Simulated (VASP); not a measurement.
# GW-BSE spectrum of WS2 (Tungstenite), part 3 of 4

Aim: the optical spectrum of WS2 (Tungstenite) with the electron-hole interaction. The cell has space group P6_3/mmc. The start is a cell from a database of measured crystal structures.

VASP 6.6.1, plane waves and PAW; the level of theory is named at each step.

So far. Step 3 (Ground state): The cell has a gap of 0.975 eV on mesh and path and a pressure of -5.6 GPa, which holds the misfit of the given cell and coordinates with this functional, and any error of cutoff, mesh and data sets. Spin-orbit coupling is left out, which can shift or reorder these edges. Step 4 (Empty bands): WAVECAR now holds 256 bands for 52 electrons.

The database entry behind the starting cell differs from later determinations by our own check (an axis about 1.4 % long against later determinations), so it need not match the best structure at ambient conditions.

## (5) G0W0

This step: G0W0 on LDA, no spin polarisation; plane waves and PAW (W_sv_GW, S_GW) (VASP 6.6.1).

G0W0 keeps orbitals and screening fixed and shifts each of the lowest NBANDSGW levels once. LWAVE keeps the quasiparticle levels in WAVECAR, and the W files hold the screened interaction for the next step.

Contents of INCAR:

```
SYSTEM = WS2
PREC = Accurate
ENCUT = 340
ISMEAR = 0
SIGMA = 0.01
LREAL = .FALSE.
GGA = CA
NBANDS = 256
LASPH = .TRUE.
ALGO = EVGW0
NELMGW = 1
ENCUTGW = 100
NOMEGA = 48
PRECFOCK = Fast
NBANDSGW = 40
LWAVE = .TRUE.
LCHARG = .FALSE.
```

Contents of POSCAR:

```
WS2
1.0
    3.1800000000      0.0000000000      0.0000000000
   -1.5900000000      2.7539607840      0.0000000000
    0.0000000000      0.0000000000     12.5000000000
W S
2 4
Direct
    0.3333333333      0.6666666667      0.2500000000
    0.6666666667      0.3333333333      0.7500000000
    0.3333333333      0.6666666667      0.6260344509
    0.6666666667      0.3333333333      0.1260344509
    0.3333333333      0.6666666667      0.8739655491
    0.6666666667      0.3333333333      0.3739655491
```

Contents of KPOINTS:

```
Automatic mesh
0
Gamma
6 6 2
0 0 0
```

Potentials, in the order of the species: W_sv_GW and S_GW (LDA family, release 64).

Command:

```bash
mpirun -np 8 vasp_std
```

The program printed:

```text
[banner, memory and clock lines left out]
running    8 mpi-ranks, on    1 nodes
 distrk:  each k-point on    8 cores,    1 groups
 distr:  one band on    1 cores,    8 groups

 POSCAR found type information on POSCAR W S
 POSCAR found :  2 types and       6 ions
 [... a notice as in an earlier step ...]

|                                                                             |
|           W    W    AA    RRRRR   N    N  II  N    N   GGGG   !!!           |
|           W    W   A  A   R    R  NN   N  II  NN   N  G    G  !!!           |
|           W    W  A    A  R    R  N N  N  II  N N  N  G       !!!           |
|           W WW W  AAAAAA  RRRRR   N  N N  II  N  N N  G  GGG   !            |
|           WW  WW  A    A  R   R   N   NN  II  N   NN  G    G                |
|           W    W  A    A  R    R  N    N  II  N    N   GGGG   !!!           |
|                                                                             |
|     The default for ENCUTGWSOFT is different in this version of VASP.       |
|     please manually set ENCUTGWSOFT =100 in the INCAR file.                 |
|                                                                             |

 LDA part: xc-table for (Slater(with rela. corr.)+CA(PZ))
 , standard interpolation
 found WAVECAR, reading the header
 POSCAR, INCAR and KPOINTS ok, starting setup
 FFT: planning ... GRIDC
 FFT: planning ... GRID_SOFT
 FFT: planning ... GRID
 reading WAVECAR
 the WAVECAR file was read successfully
 initial charge from wavefunction
 available memory per node:     16.72 GB, setting MAXMEM to     17119

 The Fermi energy was updated, please check that it is located mid-gap
 values below the HOMO (VB) or above the LUMO (CB) will cause erroneous energies
 E-fermi :   7.7891

 calculate exact exchange contribution
 the WAVEDER file was read successfully
|                                                                             |
|           W    W    AA    RRRRR   N    N  II  N    N   GGGG   !!!           |
|           W    W   A  A   R    R  NN   N  II  NN   N  G    G  !!!           |
|           W    W  A    A  R    R  N N  N  II  N N  N  G       !!!           |
|           W WW W  AAAAAA  RRRRR   N  N N  II  N  N N  G  GGG   !            |
|           WW  WW  A    A  R   R   N   NN  II  N   NN  G    G                |
|           W    W  A    A  R    R  N    N  II  N    N   GGGG   !!!           |
|                                                                             |
|     Automatic setting of frequency mesh for GW failed. Frequency mesh       |
|     properly not suitable for determining QP energies. Consider             |
|     increasing number of kpoints.                                           |
|                                                                             |

energies w=
    0.000    0.000    1.088    0.000    2.172    0.000    3.247    0.000
    4.311    0.000    5.359    0.000    6.391    0.000    7.405    0.000
    8.400    0.000    9.377    0.000   10.336    0.000   11.281    0.000
   12.211    0.000   13.130    0.000   14.040    0.000   14.945    0.000
   15.847    0.000   16.750    0.000   17.659    0.000   18.576    0.000
   19.506    0.000   20.454    0.000   21.426    0.000   22.426    0.000
   23.463    0.000   24.542    0.000   25.673    0.000   26.867    0.000
   28.133    0.000   29.487    0.000   30.945    0.000   32.527    0.000
   34.259    0.000   36.171    0.000   38.302    0.000   40.704    0.000
   43.441    0.000   46.601    0.000   50.301    0.000   54.704    0.000
   60.043    0.000   66.664    0.000   75.098    0.000   86.208    0.000
  101.497    0.000  123.834    0.000  159.456    0.000  224.980    0.000
 responsefunction array rank=     272
 LDA part: xc-table for (Slater(with rela. corr.)+CA(PZ))
 , standard interpolation

 min. memory requirement per mpi rank    272.6 MB, per node   2180.9 MB

 allocating   6 responsefunctions rank=   272
 shmem allocating  48 responsefunctions rank=   272
 response function shared by NCSHMEM nodes    1
 Doing            6  frequencies on each core in blocks of           48
NQ=   1    0.0000    0.0000    0.0000,
|.........|.........|.........|.........|.........|.........|.........|.........
 performed       1147000 updates of chi_q(r,r)
[... 31 lines left out ...]
 performed      15894000 updates of chi_q(r,r)
 total number of BLAS operations       8072.13 Gflops
NQ=  10    0.3333    0.0000    0.5000,
|.........|.........|.........|.........|.........|.........|.........|.........
 performed      17983000 updates of chi_q(r,r)
 total number of BLAS operations       9083.92 Gflops
NQ=  11    0.5000    0.0000    0.5000,
|.........|.........|.........|.........|.........|.........|.........|.........
 performed      19540000 updates of chi_q(r,r)
 total number of BLAS operations       9777.87 Gflops
NQ=  12    0.1667    0.1667    0.5000,
|.........|.........|.........|.........|.........|.........|.........|.........
 performed      21629000 updates of chi_q(r,r)
 total number of BLAS operations      10740.90 Gflops
NQ=  13    0.3333    0.1667    0.5000,
|.........|.........|.........|.........|.........|.........|.........|.........
 performed      23964000 updates of chi_q(r,r)
 total number of BLAS operations      11890.13 Gflops
NQ=  14    0.3333    0.3333    0.5000,
|.........|.........|.........|.........|.........|.........|.........|.........
 performed      25316000 updates of chi_q(r,r)
 total number of BLAS operations      12544.98 Gflops
 resolving degeneracies of screened two electron integrals

 calculate QP shifts <psi_nk| G(iteration)W_0 |psi_nk>: iteration 1
 writing wavefunctions
 entering main loop
```

It took 8.7 min on 8 MPI ranks of AMD EPYC 9R14 (Zen 4), shared host; peak memory 2.4 GiB; 65 min of CPU time.

OUTCAR, selected parts (step 5):

```text
   k-points           NKPTS =     14   k-points in BZ     NKDIM =     72   number of bands    NBANDS=    256

   NELECT =      52.0000    total number of electrons

 E-fermi :   7.7891

 QP shifts <psi_nk| G(iteration)W_0 |psi_nk>: iteration 1
 for sc-GW calculations column KS-energies equals QP-energies in previous step
 and V_xc(KS)=  KS-energies - (<T + V_ion + V_H > + <T+V_H+V_ion>^1  + <V_x>^1)
 k-point   1 :       0.0000    0.0000    0.0000
  band No.  KS-energies  QP-energies   sigma(KS)   V_xc(KS)     V^pw_x(r,r')   Z            occupation Imag(sigma)
    ...
     23       4.9387       4.9092     -15.4803     -15.4421     -17.1865       0.7726       2.0000       0.2772
     24       5.7542       5.4640     -14.1776     -13.8020     -16.2156       0.7728       2.0000       0.2944
     25       6.1590       6.2105     -14.2017     -14.2680     -15.1943       0.7766       2.0000       0.2156
     26       7.3017       7.4344     -15.2430     -15.4149     -15.8516       0.7723       2.0000       0.1451
     27       9.4906      10.3432     -14.0201     -15.1177     -10.2631       0.7767       0.0000      -0.3187
     28       9.4906      10.3432     -14.0201     -15.1177     -10.2631       0.7767       0.0000      -0.3187
     29       9.4963      10.3424     -13.9557     -15.0449     -10.1845       0.7769       0.0000      -0.3197
     30       9.4963      10.3424     -13.9557     -15.0449     -10.1845       0.7769       0.0000      -0.3197
    ...

 k-point   2 :       0.1667    0.0000    0.0000
  band No.  KS-energies  QP-energies   sigma(KS)   V_xc(KS)     V^pw_x(r,r')   Z            occupation Imag(sigma)
    ...
     23       4.9659       4.6973     -14.0720     -13.7247     -16.1590       0.7737       2.0000       0.3139
     24       5.8555       5.5784     -14.2182     -13.8597     -16.2185       0.7728       2.0000       0.2852
     25       6.0817       6.1403     -14.5969     -14.6725     -15.7081       0.7746       2.0000       0.2263
     26       6.4714       6.5470     -14.9002     -14.9979     -15.8687       0.7730       2.0000       0.1979
     27       8.8250       9.5434     -13.4349     -14.3572      -9.9157       0.7789       0.0000      -0.2916
     28       9.2807      10.0502     -14.1021     -15.0967     -10.5503       0.7737       0.0000      -0.3153
     29       9.3142      10.1946     -13.9348     -15.0614     -10.0705       0.7815       0.0000      -0.3166
     30       9.4713      10.2592     -14.2859     -15.3066     -10.6228       0.7719       0.0000      -0.3347
    ...

[... 8 parts as in an earlier step ...]

[... 7 further parts left out ...]
```

Numbers from this step:

- quasiparticle gap on the mesh: 1.543 eV
- smallest direct quasiparticle gap on the mesh: 2.344 eV
- gap of the starting orbitals on the mesh: 0.9747 eV

GW takes the gap from 0.975 to 1.543 eV. Spin-orbit coupling is left out. The value holds for 256 bands, ENCUTGW = 100 eV and this mesh, and isn't shown to be converged in them. VASP warns that the automatic setting of its frequency mesh failed and advises more k points, so the value is in doubt.

## (6) BSE, Tamm-Dancoff

This step: BSE on G0W0 on LDA, no spin polarisation; plane waves and PAW (W_sv_GW, S_GW) (VASP 6.6.1).

The Bethe-Salpeter equation adds the screened attraction of electron and hole to the quasiparticle pairs; ANTIRES = 0 leaves out the coupling to antiresonant pairs.

Contents of INCAR:

```
SYSTEM = WS2
PREC = Accurate
ENCUT = 340
ISMEAR = 0
SIGMA = 0.01
LREAL = .FALSE.
GGA = CA
NBANDS = 256
LASPH = .TRUE.
ALGO = BSE
NBANDSO = 5
NBANDSV = 4
OMEGAMAX = 25
NEDOS = 1000
CSHIFT = 0.1
PRECFOCK = Fast
LWAVE = .FALSE.
LCHARG = .FALSE.
ENCUTGW = 100
ANTIRES = 0
```

POSCAR is that of step 5.

KPOINTS is that of step 5.

Command:

```bash
mpirun -np 8 vasp_std
```

The program printed:

```text
[banner, memory and clock lines left out]
running    8 mpi-ranks, on    1 nodes
 distrk:  each k-point on    8 cores,    1 groups
 distr:  one band on    1 cores,    8 groups

 POSCAR found type information on POSCAR W S
 POSCAR found :  2 types and       6 ions
|                                                                             |
|           W    W    AA    RRRRR   N    N  II  N    N   GGGG   !!!           |
|           W    W   A  A   R    R  NN   N  II  NN   N  G    G  !!!           |
|           W    W  A    A  R    R  N N  N  II  N N  N  G       !!!           |
|           W WW W  AAAAAA  RRRRR   N  N N  II  N  N N  G  GGG   !            |
|           WW  WW  A    A  R   R   N   NN  II  N   NN  G    G                |
|           W    W  A    A  R    R  N    N  II  N    N   GGGG   !!!           |
|                                                                             |
|     For optimal performance we recommend to set                             |
|       NCORE = 2 up to number-of-cores-per-socket                            |
|     NCORE specifies how many cores store one orbital (NPAR=cpu/NCORE).      |
|     This setting can greatly improve the performance of VASP for DFT.       |
|     The default, NCORE=1 might be grossly inefficient on modern             |
|     multi-core architectures or massively parallel machines. Do your [...]  |
|     Unfortunately you need to use the default for GW and RPA                |
|     calculations (for HF NCORE is supported but not extensively tested      |
|     yet).                                                                   |
|                                                                             |

|                                                                             |
|           W    W    AA    RRRRR   N    N  II  N    N   GGGG   !!!           |
|           W    W   A  A   R    R  NN   N  II  NN   N  G    G  !!!           |
|           W    W  A    A  R    R  N N  N  II  N N  N  G       !!!           |
|           W WW W  AAAAAA  RRRRR   N  N N  II  N  N N  G  GGG   !            |
|           WW  WW  A    A  R   R   N   NN  II  N   NN  G    G                |
|           W    W  A    A  R    R  N    N  II  N    N   GGGG   !!!           |
|                                                                             |
|     The default for ENCUTGWSOFT is different in this version of VASP.       |
|     please manually set ENCUTGWSOFT =100 in the INCAR file.                 |
|                                                                             |

 LDA part: xc-table for (Slater(with rela. corr.)+CA(PZ))
 , standard interpolation
 found WAVECAR, reading the header
 POSCAR, INCAR and KPOINTS ok, starting setup
 FFT: planning ... GRIDC
 FFT: planning ... GRID_SOFT
 FFT: planning ... GRID
 reading WAVECAR
 the WAVECAR file was read successfully
 initial charge from wavefunction
 available memory per node:     17.25 GB, setting MAXMEM to     17663

 The Fermi energy was updated, please check that it is located mid-gap
 values below the HOMO (VB) or above the LUMO (CB) will cause erroneous energies
 E-fermi :   8.2059

 the WAVEDER file was read successfully
 responsefunction array rank=     272

 min. memory requirement per mpi rank    151.9 MB, per node   1215.6 MB

 Doing            0  frequencies on each core in blocks of            0
 Found all WFULLXXXX.tmp files
 reading now WFULL0001.tmp
 reading now WFULL0002.tmp
 reading now WFULL0003.tmp
 reading now WFULL0004.tmp
 reading now WFULL0005.tmp
 reading now WFULL0006.tmp
 reading now WFULL0007.tmp
 reading now WFULL0008.tmp
 reading now WFULL0009.tmp
 reading now WFULL0010.tmp
 reading now WFULL0011.tmp
 reading now WFULL0012.tmp
 reading now WFULL0013.tmp
 reading now WFULL0014.tmp
 parallelization over k-points
 Using distributed matrix
 Using distributed eigensolver
 allocating two-electron 4 orbital integral table    5    4    5    4
 BSE setting up matrix
 available memory per node:     17.09 GB, setting MAXMEM to     17497
 Calculate matrix elements of the BSE Hamiltonian:
 Workload is divided into blocks of two-electron 4 orbital integrals computed in
  parallel.
 Each block/integral has dimensions  of (   5,   4,   5,   4) orbitals
 Total number of blocks/integrals:                 2628
 Number of spins:                                     1
 Number of kpoints:                                  72
 Spin channel:                                        1
  Number of blocks of unoccupied bands:               1
  Number of blocks of occupied bands:                 1
 Number of rows/columns of blocks:                   72

                                                        Time (sec)
               Integrals                 Ranks       Real         CPU
  [         1 -        576/      2628]     8         1.43        0.00
  [       577 -       1152/      2628]     8         2.88        0.00
  [      1153 -       1728/      2628]     8         4.30        0.00
  [      1729 -       2304/      2628]     8         5.71        0.00
  [      2305 -       2592/      2628]     8         6.43        0.00
  [      2593 -       2628/      2628]     8         6.60        0.00

 BSE redistributing all elements
 BSE diagonalizing matrix PDSYEVX_ZHEEVX_DESC
 BSE calculating oscillator strength
```

It took 10 s on 8 MPI ranks; peak memory 2.4 GiB.

OUTCAR, selected parts (step 6):

```text
   NELECT =      52.0000    total number of electrons

 E-fermi :   8.2059

[... 9 parts as in an earlier step ...]

[... 1 further part left out ...]
```

Numbers from this step:

```
lowest excitation : 2.067 eV
```

The imaginary dielectric function has structure finer than the step of the table below, so its rows give means over 1 eV, whole bins alone (the curve runs from 0 to 25 eV). Peaks (eV: height): xx 2.1: 23.0, 3.4: 21.0, 4.3: 13.8, 4.8: 14.0; yy 2.1: 23.0, 3.4: 21.0, 4.3: 13.8, 4.8: 14.0; zz 3.3: 4.60, 3.6: 5.73, 4.7: 3.71, 5.1: 2.75, 6.1: 3.77, 7.1: 4.08.

From 5 filled and 4 empty bands alone, without any pair above OMEGAMAX = 25 eV, so strength is missing wherever others contribute; lines are broadened by CSHIFT, which also makes the tail under the first line. Imaginary dielectric function against photon energy; means over each step:

| photon energy (eV) | xx | yy | zz |
| --- | --- | --- | --- |
| 1 | 0.349 | 0.349 | 0.0213 |
| 2 | 7.22 | 7.22 | 0.0816 |
| 3 | 12.8 | 12.8 | 1.85 |
| 4 | 10.0 | 10.0 | 2.58 |
| 5 | 7.57 | 7.58 | 2.25 |
| 6 | 2.30 | 2.31 | 2.07 |
| 7 | 1.05 | 1.11 | 1.37 |
| 8 | 0.149 | 0.138 | 0.110 |
| 9 | 0.0647 | 0.0581 | 0.0293 |
| 10 | 0.0330 | 0.0330 | 0.0150 |
| 11 | 0.0221 | 0.0221 | 0.00924 |
| 12 | 0.0158 | 0.0158 | 0.00626 |
| 13 | 0.0118 | 0.0118 | 0.00448 |
| 14 | 0.00906 | 0.00909 | 0.00337 |
| 15 | 0.00714 | 0.00716 | 0.00260 |
| 16 | 0.00575 | 0.00576 | 0.00206 |
| 17 | 0.00470 | 0.00471 | 0.00166 |
| 18 | 0.00389 | 0.00391 | 0.00137 |
| 19 | 0.00327 | 0.00328 | 0.00113 |
| 20 | 0.00277 | 0.00278 | 9.5e-4 |
| 21 | 0.00237 | 0.00238 | 8.2e-4 |
| 22 | 0.00205 | 0.00205 | 7.0e-4 |
| 23 | 0.00178 | 0.00179 | 6.0e-4 |
| 24 | 0.00155 | 0.00156 | 5.1e-4 |

Some of the lowest 40 states alone, with states under 2.5 meV apart joined, scaled to the strongest line shown. Exciton lines, with heights relative to the strongest:

| position (eV) | lines merged | oscillator strength |
| --- | --- | --- |
| 2.067 | 4 | 100 |
| 2.289 | 4 | 7.9 |
| 2.317 | 4 | 0.0 |
| 2.438 | 4 | 0.7 |
| 2.705 | 4 | 0.0 |
| 2.798 | 2 | 0.0 |
| 2.814 | 2 | 6.5 |
| 2.823 | 1 | 0.0 |
| 2.894 | 1 | 0.0 |
| 2.969 | 2 | 0.0 |
| 2.971 | 2 | 12 |
| 2.975 | 1 | 0.0 |
| 2.983 | 1 | 0.0 |
| 3.017 | 2 | 47 |
| 3.021 | 3 | 0.0 |
| 3.036 | 1 | 0.0 |

The lowest excitation lies at 2.067 eV, -276 meV against the direct gap of these orbitals, a distance that this coarse mesh makes far too large. Peak heights aren't converged with the mesh, least of all at the onset.

## Rerun on a finer frequency grid

The log of the run of step 5 holds a warning that should have been acted on:

```text
|     Automatic setting of frequency mesh for GW failed. Frequency mesh       |
|     properly not suitable for determining QP energies. Consider             |
|     increasing number of kpoints.                                           |
```

The input set NOMEGA = 48 and nothing else about the grid, which reaches 225 eV with a spacing of 0.96 eV near 10 eV. Its first step, 1.09 eV, is too large beside a starting gap of 0.97 eV. The warning suggests more k points, but the grid itself can be refined on the same mesh. A coarse grid also brings a wide broadening, because the default CSHIFT goes as OMEGAMAX/NOMEGA, and that shifts the quasiparticle levels.

The cure is more frequencies, with the end of the grid's dense part (OMEGAMAX) set by hand. CSHIFT is fixed as well, or the broadening would change with every grid. After a fresh ground state and empty bands, the GW step runs with these changes:

```diff
-NOMEGA = 48
+NOMEGA = 384
+MAXMEM = 1400
+OMEGAMAX = 30
+CSHIFT = 0.2
```

MAXMEM only caps each rank's memory. Started by `mpirun -np 16 vasp_std`, it gives these band edges in OUTCAR:

```text
 k-point   1 :       0.0000    0.0000    0.0000
  band No.  KS-energies  QP-energies   sigma(KS)   V_xc(KS)     V^pw_x(r,r')   Z            occupation Imag(sigma)
    ...
     26       7.3017       7.4734     -15.1885     -15.4149     -15.8516       0.7587       2.0000       0.0139
    ...
 k-point   5 :       0.1667    0.1667    0.0000
  band No.  KS-energies  QP-energies   sigma(KS)   V_xc(KS)     V^pw_x(r,r')   Z            occupation Imag(sigma)
    ...
     27       8.2764       8.8479     -13.3033     -14.0470      -9.7968       0.7683       0.0000      -0.0363
```

The series that tests it:

| run | NOMEGA | OMEGAMAX (eV) | CSHIFT (eV) | spacing near 10 eV (eV) | grid warning | gap (eV) | wall time |
| --- | --- | --- | --- | --- | --- | --- | --- |
| first run | 48 | default | default | 0.96 | yes | 1.543 | 8.7 min |
| the same again | 48 | default | default | 0.96 | yes | 1.543 | 5.9 min |
| test | 192 | 30 | 0.4 | 0.30 | no | 1.388 | 6.9 min |
| test | 192 | 30 | 0.2 | 0.30 | no | 1.376 | 7.1 min |
| rerun | 384 | 30 | 0.2 | 0.15 | no | 1.374 | 8.4 min |

Doubling the grid from 192 to 384 points moves the gap by 1 meV, and the warning is gone. Halving the broadening from 0.4 to 0.2 eV moves it by 12 meV. So the frequency integration is now good to about 0.02 eV. Differences are taken before rounding. The first run was on 8 MPI ranks of AMD EPYC 9R14 (Zen 4), shared host. The new runs used another build of VASP 6.6.1, on 16 MPI ranks of AMD EPYC (Zen 4) in a virtual machine, shared host.

The Bethe-Salpeter steps read the quasiparticle levels and the screening, so they were run again on the new ones:

| step | lowest excitation, first (eV) | rerun (eV) | below the direct gap, first (eV) | below it, rerun (eV) | wall time |
| --- | --- | --- | --- | --- | --- |
| BSE, Tamm-Dancoff | 2.067 | 1.946 | 0.276 | 0.234 | 10 s → 10 s |

The quasiparticle gap on this mesh is 1.37 eV, not 1.54 eV: the first grid put it 0.17 eV (12 %) too high. The GW correction to the starting gap is +0.40 eV in place of +0.57 eV. The smallest direct gap goes from 2.34 to 2.18 eV. Anything else that rests on VASP's first quasiparticle levels still carries the first grid's error. The reruns keep the bands, response cutoff and k mesh of the first, so they say nothing about convergence in those.

(Part 3 of 4 ends here.)

[Lines on the potential files, build, host, timing and source positions are cut from VASP's logs without a mark.]

[Logs are printed without paths, hosts, clocks, repeated set-up lines and the standing remarks that a program may print on its own settings, such as how far it seeks lower states.]

[Hosts, paths, dates, database ids (printed as entryN), source tags and the programs' standing remarks are cut or masked in the printed files.]

[Pressures printed for these runs are not shown converged in the cutoff: they can be off by several GPa and have the wrong sign.]
